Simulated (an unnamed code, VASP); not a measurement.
# GeSe2: VASP beside the unnamed code

One calculation is typed for both programs; each brings its own data sets. How far apart do they land? The cell is taken from a series of runs on this material, whose earlier steps may have relaxed, scaled, displaced or heated it; both programs get it as it stands.

Main program and level: unnamed code; plane waves, with VASP 6.6.1 beside it; PBE.

## Step 1: The starting structure

The cell holds 3 atoms: 1 Ge and 2 Se. Its edges and angles: a = 3.569 Å, b = 3.569 Å, c = 30.460 Å, α = 90.0°, β = 90.0°, γ = 120.0°. Vacuum lies along c.

## Step 2: unnamed code: zone-centre phonons, PBE

The unnamed code runs on its PAW soft_1 files.

Second derivatives magnify differences that forces hide, and they need a tight electronic threshold.

Input file input.yaml:

```yaml
crystal:
  lattice:
    - [3.5694742282, 0.0, 0.0]
    - [-1.7847371141, 3.0912553598, 0.0]
    - [0.0, 0.0, 30.46]
  atoms:
    - { symbol: Ge, position: [0.3333333333, 0.6666666667, 0.3282994091] }
    - { symbol: Se, position: [0.6666666667, 0.3333333333, 0.3834291269] }
    - { symbol: Se, position: [0.6666666667, 0.3333333333, 0.2731696912] }
  periodic: [true, true, false]
kpoints:
  mp_grid: { grid: [15, 15, 1] }
hamiltonian:
  xc: pbe
  pseudopotentials: { kind: paw, paw: { folder: soft_1 } }
scf:
  occupations: { method: methfessel_paxton, width: 0.2 }
output:
  eigenvalues: true
phonons:
  method: dfpt
```

Command:

```console
$ dft run input.yaml --threads 4 --pin off --max-ram 16384MiB --backend cpu --events-out ev --progress --plain --runs-dir out
```

Numbers of over 12 decimals in the logs are rounded to 6 here.

Log:

```text
Warning: crystal.symmetry: narrowed to the stabiliser of the run's FFT grids — unitary ops 12 → 6. A phonons.method: dfpt run fills in the rows of the dynamical matrix that it does not solve by its symmetry operations, which is exact only for operations that map its FFT grids onto themselves: filled in by any other, the frequencies could depend on the order in which like atoms are typed, or, by more than the grids' own error, on where the crystal sits among the grids' points. Excluded: 6 operations. The run can therefore solve more perturbations, solve them on more k-points, or both, and cost more. [rest of the remark cut]
Engine: dft, aarch64-unknown-linux-gnu
Pseudopotentials: kind: paw
Pseudopotential: Ge, paw, valence charge 14, recommended cutoff 420 eV (normal), soft_1/Ge.paw
Pseudopotential: Se, paw, valence charge 16, recommended cutoff 420 eV (normal), soft_1/Se.paw
Functional definition: PBE
  parameter kappa = 0.804
  parameter beta = 0.066725
  exchange = pbe_x(kappa = kappa, mu = beta*pi^2/3)
  correlation = pbe_c(beta = beta)
Crystal: 3 atoms, lattice volume = 336.100 Å³
Basis set: ecut = 420 eV, 6455 PW (Γ), exchange–correlation on 48×48×432 points (8 copies of the dense FFT grid, shifted against one another)
Bands: 28, of which v1, the nominal top of the filled ones, is band 23 counted from 1 (22 counted from 0)
Symmetry: 12 space group operations
k-points: 64 of 225 (irreducible under 2 space group operations, time reversal used)
Non-local potential: Ge, projectors of the file, l = 0: 2, l = 1: 2, l = 2: 3, l = 3: 1
Non-local potential: Se, projectors of the file, l = 0: 2, l = 1: 2, l = 2: 3, l = 3: 1
PAW form: soft (Blöchl's): semilocal exchange-correlation on the pseudo side does not see the compensation charge
PAW one-centre angular grid: Ge, 590 points (default); XC on 64 Gauss nodes
PAW one-centre angular grid: Se, 590 points (default); XC on 64 Gauss nodes
Initial density: superposition of atomic densities (neutral atoms: chi_scale 0, normalization atom)
Initial wavefunctions: pseudopotential atomic-orbital guess
Functional: x = pbe(κ = 0.804, μ = 0.219515), c = pbe(β = 0.066725)
iter 1 solved again at ethr=1.31e-3 eV; its pass at ethr=3.10e-3 eV (dr2=6.03e-1 eV) is discarded
SCF iter   1: F=—  HF=-15232.811792 eV  |F-HF|=—  |Δ(HF+E_count)|=         —  Δρ=1.29e-2  dr2=6.07e-1  ethr=1.31e-3  ⟨swp⟩=1.6  Hψ=12754  notcnv=0
preconditioner: auto → LDOS  [insulator: Δε(μ)=0.175 eV  Ē_g=9.652 eV  σ=0.200 eV  W_gap=0.52  n_scr=18 (ndim 8)  ℏωp=8.1 eV  f_vac=0.763  D(μ)=1.44/eV (n_scr^D=8)  ε∞_Penn≈1.7  β→1.0]
SCF iter   2: F=—  HF=-15232.689694 eV  |F-HF|=—  |Δ(HF+E_count)|=   1.22e-1  S|Δr|=    0.00e0  Δρ=3.91e-3  dr2=6.30e-2  ethr=1.31e-3  ⟨swp⟩=3.4  Hψ=3413  notcnv=0
SCF iter   3: F=—  HF=-15232.673349 eV  |F-HF|=—  |Δ(HF+E_count)|=   1.63e-2  S|Δr|=    0.00e0  Δρ=1.06e-3  dr2=6.44e-3  ethr=1.37e-4  ⟨swp⟩=3.7  Hψ=4767  notcnv=0  defer=17
SCF iter   4: F=—  HF=-15232.669461 eV  |F-HF|=—  |Δ(HF+E_count)|=   3.89e-3  S|Δr|=    0.00e0  Δρ=2.44e-4  dr2=2.11e-4  ethr=1.40e-5  ⟨swp⟩=3.5  Hψ=4182  notcnv=0  defer=17
SCF iter   5: F=—  HF=-15232.669413 eV  |F-HF|=—  |Δ(HF+E_count)|=   4.78e-5  S|Δr|=    0.00e0  Δρ=7.12e-5  dr2=2.77e-5  ethr=4.59e-7  ⟨swp⟩=2.7  Hψ=2742  notcnv=0  defer=17
SCF iter   6: F=—  HF=-15232.669420 eV  |F-HF|=—  |Δ(HF+E_count)|=   6.35e-6  S|Δr|=    0.00e0  Δρ=2.73e-5  dr2=5.27e-6  ethr=6.02e-8  ⟨swp⟩=3.2  Hψ=3284  notcnv=0  defer=17
SCF iter   7: F=—  HF=-15232.669421 eV  |F-HF|=—  |Δ(HF+E_count)|=   1.19e-6  S|Δr|=    0.00e0  Δρ=6.39e-6  dr2=1.54e-7  ethr=1.14e-8  ⟨swp⟩=2.5  Hψ=2478  notcnv=0  defer=17
SCF iter   8: F=—  HF=-15232.669459 eV  |F-HF|=—  |Δ(HF+E_count)|=   3.75e-5  S|Δr|=    0.00e0  Δρ=2.02e-6  dr2=3.35e-8  ethr=3.35e-10  ⟨swp⟩=3.0  Hψ=3832  notcnv=0  defer=17
SCF iter   9: F=—  HF=-15232.669459 eV  |F-HF|=—  |Δ(HF+E_count)|=   1.17e-8  S|Δr|=    0.00e0  Δρ=3.43e-7  dr2=2.06e-10  ethr=7.28e-11  ⟨swp⟩=3.0  Hψ=3607  notcnv=0  defer=17
SCF iter  10: F=—  HF=-15232.669459 eV  |F-HF|=—  |Δ(HF+E_count)|=   4.35e-9  S|Δr|=    0.00e0  Δρ=7.54e-8  dr2=1.54e-11  ethr=1.00e-12  ⟨swp⟩=3.1  Hψ=3772  notcnv=0  defer=17
SCF iter  11: F=-15232.669459 eV  HF=-15232.669459 eV  |F-HF|=1.35e-10  |Δ(HF+E_count)|=  7.68e-10  S|Δr|=    0.00e0  Δρ=1.22e-8  dr2=6.24e-13  ethr=1.00e-12  ⟨swp⟩=14.0  Hψ=11571  notcnv=0
SCF 1 converged in 11 iterations: F = -15232.669459 eV  dr2 = 6.24e-13
  greatest PAW one-centre occupation: 1.000 electrons in one spin orbital (limit 2), on the Se atom at site 2 (counted from 0), in its partial waves of l = 2
DFPT response loops at Γ: preconditioner auto → none (partly filled bands, converged f_vac=0.766); β = 0.50; Broyden in place of MSR1
SCF converged after 11 iterations
Stability not checked: this state was not tested for a lower state beside it, because cold or Methfessel-Paxton smearing, or corrected tetrahedra, fill the levels in a way that the test cannot read (fill_not_monotonic; see scf.lower_state_search)
Free energy (F): -15232.669459 eV
Harris-Foulkes:  -15232.669459 eV  (|F-HF|=1.35e-10)
Internal energy: -15232.676612 eV  (E = F + TS)
E sigma→0 (E₀):  -15232.671247 eV
Entropy (-TS):   0.007153 eV (2.384 meV/atom)
Fermi energy:    -5.627479 eV
--- Per-component energies (eV) ---
  E_band       = -1544.070436
  E_kinetic    = 310.952665
  E_local      = -109961.580519  (includes V_loc(G=0)·N_el)
  E_nonlocal   = -490.536609
  E_hartree    = 54754.364813
  E_xc         = -239.831830
  E_vxc        = -243.120405  (∫ρ·V_xc dr)
  E_paw        = -6273.831098  (= ΣΔE_a)
  E_vpaw       = -668.514491  (= ΣTr[D̂ρ^β])
  E_aug_tail   = -0.000720  (compensation charges beyond the density's cutoff)
  E_ewald      = 46667.786686
  E_smearing   = 0.007153  (= −TS)
  E_closure    = -0.000000  (closes the sum)
  Σ components = -15232.669459   (vs F -15232.669459, Δ=0.00e0)
--- Band table (eV; the first three rows and the last of 64) ---
  k-point 0: bands = [... 19 lower, -6.1556, -6.1556, -5.1310, -5.1310, -5.0858, -1.7676 (-1.7676°), -1.7676 (-1.7676°), -1.6434, ... 1 higher]
  k-point 1: bands = [... 19 lower, -6.7816, -6.2674, -5.4934, -5.1867, -4.6572, -1.9406, -1.6518 (-1.6518°), -1.3591, ... 1 higher]
  k-point 2: bands = [... 19 lower, -7.6648, -6.5503, -6.2533, -5.3371, -4.3231, -2.2128, -1.3817 (-1.3817°), -0.8564, ... 1 higher]
  k-point 63: bands = [... 19 lower, -9.5322, -9.2138, -7.2709, -6.2073, -5.0802, -2.6131, -0.8869, -0.4514, ... 1 higher]
  ° read free of the cell's end (the report's vacuum.weakly_bound_levels)
--- Phonons (Γ-DFPT): 6 representative perturbations + reference, on 64 of 225 k-points (Σ response iterations 24) ---
  ASR residual: 5.949e-5 → 0.000e0 eV/Å²; symmetrization residual: 3.759e-5 eV/Å²
  The last average, over the group as it would stand without the narrowing to the FFT grids, took up to 3.575e-5 eV/Å² of the zone centre's force constants
  ASR residual per site (eV/Å²): 2.75e-5 2.75e-5 5.95e-5
  Γ frequencies (cm⁻¹): -95.30 -95.30 0.00 0.00 0.00 127.14 127.14 173.40 184.55
  non-analytic LO–TO correction: not included (Born effective charges unavailable; polar crystals: no LO–TO splitting at Γ)
```

Elapsed: 1.9 min, on 4 threads of Arm Neoverse V1, shared host; peak memory 2.1 GiB.

In the SCF lines HF is the Harris–Foulkes energy and dr2 the Hartree energy of the density residual, in eV; the loop may stop once dr2 is under the threshold and the program's other checks hold. Hψ counts applications of the Hamiltonian.

(Continued in part 2 of 2.)

[Lines on the potential files, build, host, timing and source positions are cut from VASP's logs without a mark.]

[Logs are printed without paths, hosts, clocks, repeated set-up lines and the standing remarks that a program may print on its own settings, such as how far it seeks lower states.]

[Hosts, paths, dates, database ids (printed as entryN), source tags and the programs' standing remarks are cut or masked in the printed files.]

[VASP runs that did not converge can be left out without a line of their own.]
